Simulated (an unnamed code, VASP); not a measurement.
## MgO in VASP and in the unnamed code

The input INCAR:

```
PREC     = Accurate       # precision mode
ENCUT    = 600            # plane-wave cutoff, eV
EDIFF    = 1E-6           # SCF threshold, eV
ISMEAR   = 0              # smearing method
SIGMA    = 0.05           # smearing width, eV
LREAL    = False          # projectors in reciprocal space
LASPH    = True           # aspherical terms in the spheres
NELM     = 120            # most SCF steps
ALGO     = Normal         # electronic algorithm
ISIF     = 2              # what is computed and relaxed
LWAVE    = False          # write WAVECAR
LCHARG   = False          # write CHGCAR
NBANDS   = 15             # bands
GGA_COMPAT= False
```

KPOINTS

```
regular mesh
0
Gamma
  9 9 8
```

Contents of POSCAR:

```
MgO
1.0
    2.8939505899      0.0000000000      0.0000000000
   -1.4469752949      2.5062347281      0.0000000000
    0.0000000000      0.0000000000      2.7198752000
Mg O
1 1
Direct
    0.0000000000      0.0000000000      0.0000000000
    0.3333333333      0.6666666667      0.5000000000
```

Input for the unnamed code:

```yaml
crystal:
  lattice:
    - [2.8939505899, 0.0, 0.0]
    - [-1.4469752949, 2.5062347281, 0.0]
    - [0.0, 0.0, 2.7198752]
  atoms:
    - { symbol: Mg, position: [0.0, 0.0, 0.0] }
    - { symbol: O, position: [0.3333333333, 0.6666666667, 0.5] }
basis:
  ecutwfc: 420
kpoints:
  mp_grid: { grid: [9, 9, 8] }
hamiltonian:
  xc: lda
scf:
  occupations: { method: gaussian, width: 0.05 }
output:
  forces: true
  stress: true
  eigenvalues: true
```

Change from the starting cell: strain -0.015 along x and y, +0.015 along z, atoms carried along.

Alike in both runs: task single point; functional LDA; k mesh 9 × 9 × 8; occupations gaussian, width 0.05 eV; no spin polarisation.

```csv
,VASP,unnamed code
version,VASP 6.6.1,unnamed code
potentials or method,"VASP PAW LDA potentials, release 64 (Mg_sv, O), cutoff 600 eV","scalar-relativistic, plane waves, PAW"
valence electrons in the cell,16,16
```

VASP gave:

| Property | Result |
| --- | --- |
| gap on the k mesh at the Fermi level (eV) | 3.00 |
| least direct gap on the mesh (eV) | 3.46 |

**Question.** Which values does the unnamed code return?

**Answer.** gap on the k mesh at the Fermi level (eV): 2.97; least direct gap on the mesh (eV): 3.43.

LDA's correlation is that of Perdew and Zunger in VASP and of Perdew and Wang (1992) in the unnamed code.

Noted on VASP's run: the cutoff is short for stress, so the pressure is rough.

Follow-up:

There is a fault in the input of the VASP run above. ENCUT = 600 eV leaves little margin over the default cutoff (ENMAX) of the Mg_sv potential. An incomplete basis shows most in the stress, where it acts as a false pressure (Pulay stress), and so also in a relaxed cell. The usual choice for stresses is about 1.3 times the largest ENMAX.

So the calculation was run again with this line in the INCAR, all else as before:

```
ENCUT = 650
```

|  | first run | second run |
| --- | --- | --- |
| pressure (GPa) | -7.97 | -8.30 |
| gap on the k mesh (eV) | 3.00 | 2.99 |

With the change the pressure falls by 0.33 GPa. As far as this setting goes, the second run's values are the better ones. The other settings and the input cell are as before, and weren't tested.

Both runs used VASP 6.6.1, the later one in a build with local bug fixes that don't change this comparison.

The VASP run was started with:

```sh
cat potpaw_LDA.64/Mg_sv/POTCAR potpaw_LDA.64/O/POTCAR > POTCAR
mpirun -np 1 vasp_std > vasp.out
```
